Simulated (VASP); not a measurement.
# A VASP study of YbOs (PBE): structure first, properties next, part 3 of 4

Wanted: the relaxed cell of YbOs and its properties. The cell is invented: it takes the structure of COD entry 1523885, YbPd (space group 221 there), with some of its atoms replaced by other elements, volume scaled by an estimate. It may not be a known or stable phase. Left out of this account: 2 further runs (phonons: its modes failed a check; elastic: elastic constants of a metal on too coarse a mesh).

VASP 6.6.1; PBE, spin-polarised from a ferromagnetic start; plane waves and PAW (Os, Yb); invented cell.

Still holding for the runs below: The k-mesh is coarse for a metal.

So far. Step 2 (Full relaxation (PBE)): It ends with forces that vanish by symmetry and a pressure of -0.07 GPa. Step 3 (Second relaxation): It ends with forces that vanish by symmetry and a pressure of -0.03 GPa. The relaxed cell has a = 3.350 Å (conventional setting).

## 4. Single point with fields (PBE)

The relaxed cell gets a fresh self-consistent run, on a basis set for its own volume, to fix the density and to check the remaining stress.

The input, INCAR:

```
SYSTEM = YbOs
PREC = Accurate
ENCUT = 450
EDIFF = 1E-06
NELM = 100
ISMEAR = 1
SIGMA = 0.2
LREAL = .FALSE.
ALGO = Normal
GGA = PE
ISPIN = 2
MAGMOM = 1 1
LMAXMIX = 6
LORBIT = 11
LWAVE = .FALSE.
LCHARG = .TRUE.
ISIF = 2
LELF = .TRUE.
LVHAR = .TRUE.
```

The input, POSCAR:

```
YbOs
1.0
    3.3504446278      0.0000000000      0.0000000000
    0.0000000000      3.3504446278      0.0000000000
    0.0000000000      0.0000000000      3.3504446278
Os Yb
1 1
Direct
    0.0000000000      0.0000000000      0.0000000000
    0.5000000000      0.5000000000      0.5000000000
```

The input, KPOINTS:

```
Automatic mesh
0
Gamma
7 7 7
0 0 0
```

The projector-augmented-wave data sets are Os and Yb (PBE family, release 64).

Run with:

```console
> mpirun -np 1 vasp_std
```

The log of the run:

```text
[... set-up lines as in an earlier step ...]
 entering main loop
       N       E                     dE             d eps       ncg     rms          rms(c)
DAV:   1     0.170347799239E+03    0.17035E+03   -0.10872E+04  2331   0.875E+03
DAV:   2     0.135648506978E+02   -0.15678E+03   -0.14754E+03  2144   0.783E+02
DAV:   3    -0.105403110018E+02   -0.24105E+02   -0.22089E+02  2376   0.157E+02
DAV:   4    -0.150586406960E+02   -0.45183E+01   -0.44567E+01  3233   0.543E+01
DAV:   5    -0.154027662075E+02   -0.34413E+00   -0.33985E+00  2894   0.162E+01    0.582E+01
DAV:   6    -0.222432270400E+02   -0.68405E+01   -0.86678E+01  1805   0.588E+02    0.208E+02
DAV:   7    -0.214203162478E+02    0.82291E+00   -0.35560E+00  2612   0.227E+01    0.201E+02
DAV:   8    -0.218954661186E+02   -0.47515E+00   -0.28772E-01  2926   0.629E+00    0.207E+02
DAV:   9    -0.181560791730E+02    0.37394E+01   -0.20327E+00  2121   0.458E+01    0.140E+02
DAV:  10    -0.200142450847E+02   -0.18582E+01   -0.42286E+01  2262   0.235E+02    0.493E+01
DAV:  11    -0.147797751354E+02    0.52345E+01   -0.12026E+01  3155   0.103E+02    0.492E+01
DAV:  12    -0.161849602987E+02   -0.14052E+01   -0.20043E+00  3219   0.334E+01    0.515E+01
DAV:  13    -0.153350511921E+02    0.84991E+00   -0.39318E-01  2604   0.360E+01    0.518E+01
DAV:  14    -0.135091999869E+02    0.18259E+01   -0.17067E+00  2124   0.954E+01    0.539E+01
DAV:  15    -0.138354567366E+02   -0.32626E+00   -0.24348E-01  2995   0.241E+01    0.525E+01
DAV:  16    -0.140787079006E+02   -0.24325E+00   -0.60931E-01  2481   0.527E+01    0.463E+01
DAV:  17    -0.141159907812E+02   -0.37283E-01   -0.21012E-01  2754   0.188E+01    0.374E+01
DAV:  18    -0.141102482621E+02    0.57425E-02   -0.19083E-02  3174   0.517E+00    0.391E+01
DAV:  19    -0.142285723955E+02   -0.11832E+00   -0.97147E-02  2428   0.258E+01    0.377E+01
DAV:  20    -0.143483936733E+02   -0.11982E+00   -0.73930E-02  2945   0.262E+01    0.340E+01
DAV:  21    -0.148932808714E+02   -0.54489E+00   -0.34772E-01  2698   0.617E+01    0.952E+00
DAV:  22    -0.149454656197E+02   -0.52185E-01   -0.80807E-02  2848   0.741E+00    0.918E+00
DAV:  23    -0.148788069878E+02    0.66659E-01   -0.16115E-02  2756   0.833E+00    0.970E+00
DAV:  24    -0.145272991629E+02    0.35151E+00   -0.10216E-01  2247   0.342E+01    0.839E+00
DAV:  25    -0.143820634965E+02    0.14524E+00   -0.56829E-02  2735   0.240E+01    0.728E+00
DAV:  26    -0.142916512336E+02    0.90412E-01   -0.31507E-02  3179   0.157E+01    0.641E+00
DAV:  27    -0.142466127553E+02    0.45038E-01   -0.14026E-02  3281   0.810E+00    0.568E+00
DAV:  28    -0.141845500578E+02    0.62063E-01   -0.13712E-02  2494   0.119E+01    0.524E+00
DAV:  29    -0.141620371553E+02    0.22513E-01   -0.11041E-02  2948   0.509E+00    0.427E+00
DAV:  30    -0.141086202681E+02    0.53417E-01   -0.25891E-02  2399   0.142E+01    0.273E+00
DAV:  31    -0.140872232713E+02    0.21397E-01   -0.22713E-02  3148   0.103E+01    0.168E+00
DAV:  32    -0.140865704090E+02    0.65286E-03   -0.59156E-03  3065   0.156E+00    0.128E+00
DAV:  33    -0.140836594445E+02    0.29110E-02   -0.30065E-03  2665   0.393E+00    0.940E-01
DAV:  34    -0.140836038494E+02    0.55595E-04   -0.81537E-04  2934   0.649E-01    0.835E-01
DAV:  35    -0.140834640850E+02    0.13976E-03   -0.19182E-03  2837   0.281E+00    0.400E-01
DAV:  36    -0.140834599601E+02    0.41249E-05   -0.31494E-04  2887   0.440E-01    0.270E-01
DAV:  37    -0.140834224519E+02    0.37508E-04   -0.93261E-05  2702   0.580E-01    0.209E-01
DAV:  38    -0.140834269339E+02   -0.44820E-05   -0.14508E-05  2712   0.912E-02    0.134E-01
DAV:  39    -0.140834449409E+02   -0.18007E-04   -0.33876E-05  2467   0.414E-01    0.991E-02
DAV:  40    -0.140834473609E+02   -0.24200E-05   -0.11566E-05  2141   0.191E-01    0.721E-02
DAV:  41    -0.140834482120E+02   -0.85114E-06   -0.38172E-06  1428   0.136E-01
   1 F= -.14083448E+02 E0= -.14091467E+02  d E =0.240575E-01  mag=    -0.0003
```

The job ended after 28 s (1 MPI rank of Intel Xeon 6975P-C (Granite Rapids), shared host; peak memory 0.17 GiB).

Parts of OUTCAR (step 4):

```text
  LATTYP: Found a simple cubic cell.
 ALAT       =     3.3504446278

The static configuration has the point symmetry O_h .

 Found     20 irreducible k-points:

   NELECT =      32.0000    total number of electrons

 E-fermi :   4.3447

 spin component 1
 k-point     1 :       0.0000    0.0000    0.0000
  band No.  band energies     occupation
    ...
     13       3.8275      1.00078
     14       3.8275      1.00078
     15       3.9309      1.00636
     16       3.9309      1.00636
     17       3.9309      1.00636
     18       8.9662      0.00000
     19       8.9662      0.00000
     20      13.2629      0.00000
     21      13.2629      0.00000

 k-point     2 :       0.1429    0.0000    0.0000
  band No.  band energies     occupation
    ...
     13       3.8102      1.00052
     14       3.8102      1.00052
     15       4.1140      1.03460
     16       4.1140      1.03460
     17       4.2212      0.92771
     18       8.4573      0.00000
     19       8.9855      0.00000
     20      11.0827      0.00000
     21      11.0827      0.00000

 k-point     3 :       0.2857    0.0000    0.0000
  band No.  band energies     occupation
    ...
     12       3.8427      1.00111
     13       3.8427      1.00111
     14       3.8913      1.00308
     15       4.2787      0.76309
     16       4.2787      0.76309
     17       4.6097     -0.03411
     18       7.3318     -0.00000
     19       7.9385     -0.00000
     20       9.3645      0.00000
     21       9.3645      0.00000

 k-point     4 :       0.4286    0.0000    0.0000
  band No.  band energies     occupation
    ...
     10       3.3448      1.00000
     11       3.6902      1.00002
     12       3.8729      1.00212
     13       3.8729      1.00212
     14       4.0570      1.03029
     15       4.3809      0.34942
     16       4.3809      0.34942
     17       4.8910     -0.00039
     18       6.3184     -0.00000
     19       6.3526     -0.00000
    ...

  Total       -0.2428582     -0.2428582     -0.2428582      0.0000000      0.0000000     -0.0000000
  in kB      -10.3456093    -10.3456093    -10.3456093      0.0000000      0.0000000     -0.0000000
  external PRESSURE =     -10.3456093 kB  Pullay stress =       0.0000000 kB

  energy-cutoff  :      450.00
  volume of cell :       37.61
      direct lattice vectors                 reciprocal lattice vectors
     3.350444628  0.000000000  0.000000000     0.298467849  0.000000000  0.000000000
     0.000000000  3.350444628  0.000000000     0.000000000  0.298467849  0.000000000
     0.000000000  0.000000000  3.350444628     0.000000000  0.000000000  0.298467849

 POSITION                                       TOTAL-FORCE (eV/Angst)
 -----------------------------------------------------------------------------------
      0.00000      0.00000      0.00000         0.000000      0.000000      0.000000
      1.67522      1.67522      1.67522         0.000000      0.000000      0.000000
 -----------------------------------------------------------------------------------
    total drift:                                0.000000     -0.000000     -0.000000

  FREE ENERGIE OF THE ION-ELECTRON SYSTEM (eV)
  ---------------------------------------------------
  free  energy   TOTEN  =       -14.0834482120 eV

  energy  without entropy=      -14.1075057469  energy(sigma->0) =      -14.09146739

 total charge
# of ion       s       p       d       f       tot
--------------------------------------------------
    1        0.650   0.311   6.106   0.000   7.067
    2        2.218   6.118   0.689  13.367  22.393
--------------------------------------------------
tot          2.868   6.429   6.795  13.367  29.459

 magnetization (x)
# of ion       s       p       d       f       tot
--------------------------------------------------
    1        0.000  -0.000   0.002   0.000   0.002
    2        0.000  -0.000   0.000   0.004   0.004
--------------------------------------------------
tot          0.000  -0.000   0.002   0.004   0.005

[... 5 parts as in an earlier step ...]

[... 10 further parts left out ...]
```

With spin, VASP writes an ELF for each channel.

Numbers from this step:

```
SCF cycles   : 41
Fermi energy : 4.345 eV
pressure     : -1.035 GPa
```

Valence electrons inside each PAW sphere by angular momentum. Sphere charges, by row:

| atom | s (e) | p (e) | d (e) | f (e) | tot (e) |
| --- | --- | --- | --- | --- | --- |
| Os1 | 0.65 | 0.311 | 6.106 | 0 | 7.067 |
| Yb2 | 2.218 | 6.118 | 0.689 | 13.37 | 22.39 |

Valence density in the ac plane at fractional y = 0.000, with atoms of Os within 0.2 Å of it. It is the smooth field of the valence electrons, not physical close to the nuclei.

Ten even steps from '_' (0.1 e/Å³) to '@' (2.0 e/Å³), each cell a mean:
```
%%%%**++--....________....--++**%%
++++++==::..____________..::==++++
--------....____________....------
..........________________........
__________________________________
__________________________________
__________________________________
__________________________________
........____________________......
------::....____________....::----
++++++==::..____________..::==++++
%%##**++--....________....--++**##
@@@@**==--....________....--==**@@
```
Columns run along a (3.4 Å), rows up along c (3.4 Å). Atoms in or near the plane, at fractional coordinates: Os at (0.00, 0.00).

ELF of down spins in the ac plane at fractional y = 0.000, with atoms of Os within 0.2 Å of it. It is the smooth field of the valence electrons, not physical close to the nuclei.

Values, 13 rows by 14 columns, each cell a mean:
```
0.00 0.01 0.05 0.14 0.22 0.29 0.40 0.45 0.39 0.27 0.20 0.12 0.04 0.01
0.02 0.06 0.17 0.28 0.31 0.34 0.40 0.43 0.40 0.33 0.31 0.26 0.15 0.04
0.08 0.15 0.28 0.36 0.37 0.37 0.38 0.38 0.38 0.37 0.37 0.36 0.26 0.13
0.18 0.23 0.32 0.37 0.38 0.34 0.29 0.27 0.30 0.35 0.38 0.36 0.30 0.22
0.29 0.31 0.35 0.37 0.34 0.26 0.20 0.17 0.20 0.28 0.35 0.37 0.35 0.31
0.42 0.42 0.41 0.38 0.30 0.20 0.14 0.12 0.14 0.22 0.32 0.39 0.42 0.42
0.44 0.44 0.42 0.38 0.29 0.19 0.13 0.11 0.13 0.21 0.31 0.39 0.43 0.44
0.31 0.33 0.37 0.38 0.33 0.25 0.18 0.16 0.19 0.27 0.35 0.38 0.36 0.33
0.20 0.25 0.32 0.37 0.37 0.33 0.27 0.25 0.28 0.34 0.38 0.36 0.31 0.24
0.11 0.18 0.30 0.37 0.38 0.37 0.36 0.35 0.36 0.37 0.38 0.36 0.28 0.16
0.02 0.07 0.20 0.30 0.33 0.35 0.40 0.42 0.40 0.34 0.32 0.29 0.17 0.05
0.00 0.01 0.07 0.16 0.23 0.30 0.40 0.45 0.39 0.28 0.22 0.15 0.06 0.01
0.12 0.00 0.02 0.08 0.17 0.27 0.39 0.45 0.38 0.24 0.16 0.07 0.01 0.00
```
Columns run along a (3.4 Å), rows up along c (3.4 Å). Atoms in or near the plane, at fractional coordinates: Os at (0.00, 0.00).

ELF of up spins in the ac plane at fractional y = 0.000, with atoms of Os within 0.2 Å of it. It is the smooth field of the valence electrons, not physical close to the nuclei.

Ten even steps from '_' (0.00) to '@' (0.45), each cell a mean:
```
______..--==++%%@@@@%%++==--..____
____::==****##%%@@@@%%##****==::__
..::==##%%%%%%%%%%%%%%%%%%%%##==::
--==**##%%%%##********##%%%%##**==
****##%%%%##**==----==**##%%%%##**
@@@@@@%%%%**==--::::--==**%%%%@@@@
@@@@@@@@##**==--::::--==**##@@@@@@
**####%%%%##++==----==++##%%%%####
====**##%%%%##**++++**##%%%%##**==
::--++##%%%%%%%%####%%%%%%%%##++--
____::++######%%@@@@%%######++::__
______::==++**%%@@@@%%**++==::____
--______::--++##@@@@##++--::______
```
Columns run along a (3.4 Å), rows up along c (3.4 Å). Atoms in or near the plane, at fractional coordinates: Os at (0.00, 0.00).

In this run the pressure is -1.03 GPa, with stress components up to 1.03 GPa and forces up to 0.000 eV/Å, so either the cell is not fully relaxed at these settings or the loop stopped before the stress settled.

## 5. Band structure (PBE)

The mesh alone shows little of the dispersion and can miss band extrema, so KPOINTS_OPT adds a path through the symmetry points after the self-consistent cycle.

INCAR, as its differences from that of step 4:

```diff
@@ -15,5 +15,2 @@
 LWAVE = .FALSE.
-LCHARG = .TRUE.
-ISIF = 2
-LELF = .TRUE.
-LVHAR = .TRUE.
+LCHARG = .FALSE.
```

POSCAR is that of step 4.

KPOINTS is that of step 4.

The input, KPOINTS_OPT:

```
Line mode
16
Line-mode
Reciprocal
  0.00000000   0.00000000   0.00000000 GAMMA
  0.00000000   0.50000000   0.00000000 X

  0.00000000   0.50000000   0.00000000 X
  0.50000000   0.50000000   0.00000000 M

  0.50000000   0.50000000   0.00000000 M
  0.00000000   0.00000000   0.00000000 GAMMA

  0.00000000   0.00000000   0.00000000 GAMMA
  0.50000000   0.50000000   0.50000000 R

  0.50000000   0.50000000   0.50000000 R
  0.00000000   0.50000000   0.00000000 X

  0.50000000   0.50000000   0.00000000 M
  0.50000000   0.50000000   0.50000000 R
```

Run with:

```console
> mpirun -np 1 vasp_std
```

The log of the run:

```text
[... set-up lines as in an earlier step ...]
 entering main loop
       N       E                     dE             d eps       ncg     rms          rms(c)
[... 41 cycles as in an earlier step ...]
   1 F= -.14083448E+02 E0= -.14091467E+02  d E =0.240575E-01  mag=    -0.0003
 Start KPOINTS_OPT (optional k-point list driver)
k-point batch [1-20\96]
       N       E                     dE             ncg
DAV:   1     0.126413202852E+04   -0.88898E+04     2277
DAV:   2    -0.208302806277E+04   -0.33472E+04     2178
DAV:   3    -0.257163086192E+04   -0.48860E+03     2403
DAV:   4    -0.265385532196E+04   -0.82224E+02     3207
DAV:   5    -0.265857426305E+04   -0.47189E+01     2854
DAV:   6    -0.265903040356E+04   -0.45614E+00     2783
DAV:   7    -0.265905254500E+04   -0.22141E-01     2722
DAV:   8    -0.265905359066E+04   -0.10457E-02     2650
DAV:   9    -0.265905367116E+04   -0.80500E-04     2537
DAV:  10    -0.265905367783E+04   -0.66733E-05     1985
DAV:  11    -0.265905367854E+04   -0.70975E-06     1364
[...]
k-point batch [81-96\96]
       N       E                     dE             ncg
DAV:   1     0.394327042779E+04   -0.20100E+05     1862
DAV:   2     0.158379858758E+04   -0.23595E+04     1772
DAV:   3     0.125670872430E+04   -0.32709E+03     1951
DAV:   4     0.119918903790E+04   -0.57520E+02     2475
DAV:   5     0.119321370827E+04   -0.59753E+01     2076
DAV:   6     0.119272390227E+04   -0.48981E+00     2276
DAV:   7     0.119269645545E+04   -0.27447E-01     2064
DAV:   8     0.119269453187E+04   -0.19236E-02     2249
DAV:   9     0.119269438159E+04   -0.15028E-03     1993
DAV:  10     0.119269436432E+04   -0.17276E-04     1641
DAV:  11     0.119269436298E+04   -0.13363E-05     1343
DAV:  12     0.119269436283E+04   -0.14596E-06     1142
```

Elapsed: 63 s, on 1 MPI rank; peak memory 0.18 GiB.

OUTCAR, selected parts (step 5):

```text
   NELECT =      32.0000    total number of electrons

 E-fermi :   4.3447

[... 27 parts as in an earlier step ...]

[... 2 further parts left out ...]
```

Spin-orbit coupling is off here; with elements this heavy it splits and shifts levels by tenths of an eV or more.

Both spin channels agree. Electronic bands along the path, in eV, zero at the Fermi level; # counts the bands kept:

| point | #9 | #10 | #11 | #12 | #13 | #14 | #15 |
| --- | --- | --- | --- | --- | --- | --- | --- |
| Γ | -0.51 | -0.51 | -0.41 | -0.41 | -0.41 | 4.62 | 4.62 |
| 0.47 of the way | -0.51 | -0.49 | -0.12 | -0.12 | 0.13 | 3.43 | 4.18 |
| X | -0.46 | -0.24 | 0.05 | 0.05 | 0.59 | 1.70 | 1.85 |
| 0.53 of the way | -0.46 | -0.40 | -0.29 | -0.23 | 0.74 | 1.42 | 3.96 |
| M | -0.53 | -0.46 | -0.43 | 1.08 | 1.52 | 2.44 | 2.44 |
| 0.47 of the way | -0.50 | -0.42 | -0.42 | -0.12 | 0.11 | 3.00 | 4.10 |
| Γ | -0.51 | -0.51 | -0.41 | -0.41 | -0.41 | 4.62 | 4.62 |
| 0.53 of the way | -0.54 | -0.52 | -0.34 | -0.33 | -0.33 | 3.87 | 3.87 |
| R | -0.48 | -0.48 | -0.04 | -0.04 | -0.04 | 1.16 | 1.16 |
| 0.47 of the way | -0.50 | -0.48 | -0.45 | -0.35 | 0.59 | 1.46 | 3.34 |
| X | -0.46 | -0.24 | 0.05 | 0.05 | 0.59 | 1.70 | 1.85 |
| jump to M | -0.53 | -0.46 | -0.43 | 1.08 | 1.52 | 2.44 | 2.44 |
| 0.53 of the way | -0.53 | -0.49 | -0.47 | 1.03 | 1.03 | 1.12 | 1.70 |
| R | -0.48 | -0.48 | -0.04 | -0.04 | -0.04 | 1.16 | 1.16 |

Of the projections kept (Os, Yb), the largest for each band there; the rest of the weight can lie on other orbitals:

| point | #9 | #10 | #11 | #12 | #13 | #14 | #15 |
| --- | --- | --- | --- | --- | --- | --- | --- |
| Γ | Yb 1.00 | Yb 1.00 | Os 0.92 | Os 0.92 | Os 0.92 | Yb 0.63 | Yb 0.63 |
| X | Yb 1.00 | Yb 0.89 | Yb 0.63 | Yb 0.63 | Os 0.68 | Os 0.91 | Yb 1.00 |
| M | Yb 1.00 | Yb 1.00 | Yb 1.00 | Os 1.00 | Os 0.90 | Yb 0.52 | Yb 0.52 |
| Γ | Yb 1.00 | Yb 1.00 | Os 0.92 | Os 0.92 | Os 0.92 | Yb 0.63 | Yb 0.63 |
| R | Yb 1.00 | Yb 1.00 | Yb 0.56 | Yb 0.56 | Yb 0.56 | Os 1.00 | Os 1.00 |
| X | Yb 1.00 | Yb 0.89 | Yb 0.63 | Yb 0.63 | Os 0.68 | Os 0.91 | Yb 1.00 |

At the settings of the relaxation, from a rebuilt basis or a loop that stopped before the stress settled, the cell is under a tension of 1.0 GPa.

## Rerun: the electronic cycle stopped too early and LASPH was left off

The electronic cycle of the run in step 4 ended like this:

```text
DAV:  39    -0.140834449409E+02   -0.18007E-04   -0.33876E-05  2467   0.414E-01    0.991E-02
DAV:  40    -0.140834473609E+02   -0.24200E-05   -0.11566E-05  2141   0.191E-01    0.721E-02
DAV:  41    -0.140834482120E+02   -0.85114E-06   -0.38172E-06  1428   0.136E-01
```

It met EDIFF = 1e-06 eV while the density's residual, rms(c) in the last column, was still 0.0072. EDIFF only tests the change in energy from one step to the next, and that can pause while the density is still moving.

The input of the same run doesn't set LASPH, which is off by default. Inside the PAW spheres, exchange and correlation then miss part of what the density's non-spherical shape contributes. That usually matters most for d and f shells, such as those of Os and Yb, and VASP doesn't warn of it.

The rerun has a tighter EDIFF and turns LASPH on. Its thresholds are tighter too, and the first input is also run with tightened thresholds, to tell their effect from the setting's. Changes to INCAR:

```diff
-EDIFF = 1E-06
+EDIFF = 1E-09
-NELM = 100
+NELM = 300
+LASPH = .TRUE.
```

VASP rounds the bands to 22 for these ranks. Started by `mpirun -np 2 vasp_std`, it ends with:

```text
DAV:  56    -0.140900295509E+02    0.11078E-08   -0.83455E-10  1226   0.138E-03    0.838E-04
DAV:  57    -0.140900295497E+02    0.12551E-08   -0.21842E-09  1432   0.190E-03    0.705E-04
DAV:  58    -0.140900295501E+02   -0.41382E-09   -0.47685E-10  1112   0.119E-03
   1 F= -.14090030E+02 E0= -.14098079E+02  d E =0.241495E-01  mag=    -0.0001
```

The runs side by side:

| run | EDIFF (eV) | last rms(c) | LASPH | pressure (GPa) | wall time |
| --- | --- | --- | --- | --- | --- |
| first run | 1e-06 | 7.2e-03 | off | -1.03 | 28 s |
| tighter thresholds | 1e-08 | 2.7e-04 | off | 0.15 | 48 s |
| test | 1e-08 | 1.3e-04 | on | 0.27 | 68 s |
| rerun | 1e-09 | 7.1e-05 | on | 0.25 | 72 s |

The last two rows agree within 0.02 GPa, so these results are converged in these settings to about that. The first run was on 1 MPI rank of Intel Xeon 6975P-C (Granite Rapids), shared host. The new runs used another build of VASP 6.6.1, on 2 MPI ranks of AMD EPYC (Zen 3) in a virtual machine, shared host.

The pressure goes from -1.03 to 0.25 GPa. The second row already has most of that change, so it comes mainly from how the first run was converged. The new values replace the first ones. The other numbers above are still those of the first settings.

[end of part 3 of 4]

[Lines on the potential files, build, host, timing and source positions are cut from VASP's logs without a mark.]

[Logs are printed without paths, hosts, clocks, repeated set-up lines and the standing remarks that a program may print on its own settings, such as how far it seeks lower states.]

[Hosts, paths, dates, database ids (printed as entryN), source tags and the programs' standing remarks are cut or masked in the printed files.]

[In band tables of VASP the shares of atoms and orbitals are scaled to a sum of 1 inside the atoms' spheres.]
